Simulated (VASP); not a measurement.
The system is TiSn.

```
Ti Sn
1.0
     3.99277   -4.76199    0.04092
     4.03834    4.80000   -0.18246
    -0.07240   -0.09533    4.19118
Ti Sn
4 4
Direct
  0.24304 0.24560 0.01093
  0.25200 0.73019 0.01511
  0.73913 0.24463 0.03243
  0.76406 0.75574 0.01193
  0.98289 0.99373 0.51508
  0.99042 0.47607 0.51243
  0.50272 0.01160 0.47189
  0.51702 0.51242 0.49216
```

The cell was built by a generator and needn't be a form met in nature.

| Item | Value |
| --- | --- |
| Program | VASP 6.6.1 |
| Task | relaxation of cell and atoms |
| Functional | PBE |
| Potentials or basis | VASP PAW PBE potentials, release 64 (Ti_sv, Sn_d) |
| Cutoff | 520 eV |
| k mesh | 4 × 4 × 6 |
| Occupations | gaussian, width 0.15 eV |
| Spin | no spin polarisation |

At the start: pressure 0.2 GPa; volume 20.10 Å³/atom.

**Question.** How do energy, volume and symmetry change on relaxing?

**Answer.** Over 17 steps the energy falls by 63.1 meV/atom and the volume is 19.89 Å³/atom (-1.0 %); space group C2/m (No. 12, to 0.05 Å).

Step by step:
```
step  energy change (eV)  largest force (eV/Å)  pressure (GPa)  volume (Å³)
   1              0.0000                1.7162            0.19       160.79
   2             -0.3440                0.7312           -1.13       161.31
   3             -0.3993                0.3901           -1.45       161.58
   4             -0.4425                0.3064            1.30       156.95
   5             -0.4431                0.3100            1.09       157.37
   6             -0.4757                0.2509            0.43       158.35
   7             -0.4813                0.2975            0.10       158.90
   8             -0.4940                0.1889           -0.26       159.51
   9             -0.4954                0.1185           -0.51       159.90
  10             -0.5011                0.0909            0.25       158.64
  11             -0.5010                0.0845            0.24       158.73
  12             -0.5038                0.0563           -0.05       159.20
  13             -0.5040                0.0650           -0.02       159.13
  14             -0.5041                0.0607           -0.05       159.14
  15             -0.5040                0.0568           -0.09       159.16
  16             -0.5041                0.0632           -0.03       159.15
  17             -0.5050                0.0255           -0.06       159.13
```

Final structure:
```cif
data_structure
_symmetry_space_group_name_H-M 'P 1'
_symmetry_Int_Tables_number 1
_cell_length_a 6.2881
_cell_length_b 6.2851
_cell_length_c 4.1083
_cell_angle_alpha 94.084
_cell_angle_beta 85.999
_cell_angle_gamma 100.184
_cell_volume 159.13
loop_
_atom_site_label
_atom_site_type_symbol
_atom_site_fract_x
_atom_site_fract_y
_atom_site_fract_z
_atom_site_occupancy
Ti1 Ti 0.24981 0.24586 0.00809 1
Ti2 Ti 0.25016 0.74632 0.00786 1
Ti3 Ti 0.74950 0.24568 0.00784 1
Ti4 Ti 0.74941 0.74506 0.00795 1
Sn1 Sn 0.99738 0.99609 0.50772 1
Sn2 Sn 0.99904 0.49598 0.50788 1
Sn3 Sn 0.49753 0.99778 0.50677 1
Sn4 Sn 0.49845 0.49719 0.50785 1
```

Cost: the PBE cell relaxation behind this (8 atoms in its input) took 25 min of wall time on 4 MPI ranks of Intel Xeon Platinum 8559C (Emerald Rapids). Command: `mpirun -np 4 vasp_std > vasp.out`. The host was shared, so the time is rough.

Follow-up:

There is a warning in the output of the VASP run above:

```
You have a (more or less) 'small supercell' and for smaller cells
it is recommended to use the reciprocal-space projection scheme!
The real-space optimization is not efficient for small cells and it
is also less accurate ...
Therefore, set LREAL=.FALSE. in the INCAR file.
```

LREAL = Auto evaluates the projectors on a real-space grid. That approximation is meant to save time in large cells, and LREAL = .FALSE. avoids its error.

The run was repeated with this line in the INCAR, all else as before:

```
LREAL = .FALSE.
```

The warning no longer appears.

|  | first run | second run |
| --- | --- | --- |
| relaxed volume per atom (Å³) | 19.89 | 19.89 |
| relaxed length of the first cell vector (Å) | 6.288 | 6.283 |
| relaxed length of the second cell vector (Å) | 6.285 | 6.285 |
| relaxed length of the third cell vector (Å) | 4.108 | 4.111 |

Here the values hardly move, which could only be known by checking.

Both runs used VASP 6.6.1, the later one in a build with local bug fixes. The second took 83 min on one core of an Intel Xeon 6975P-C, on a shared host.
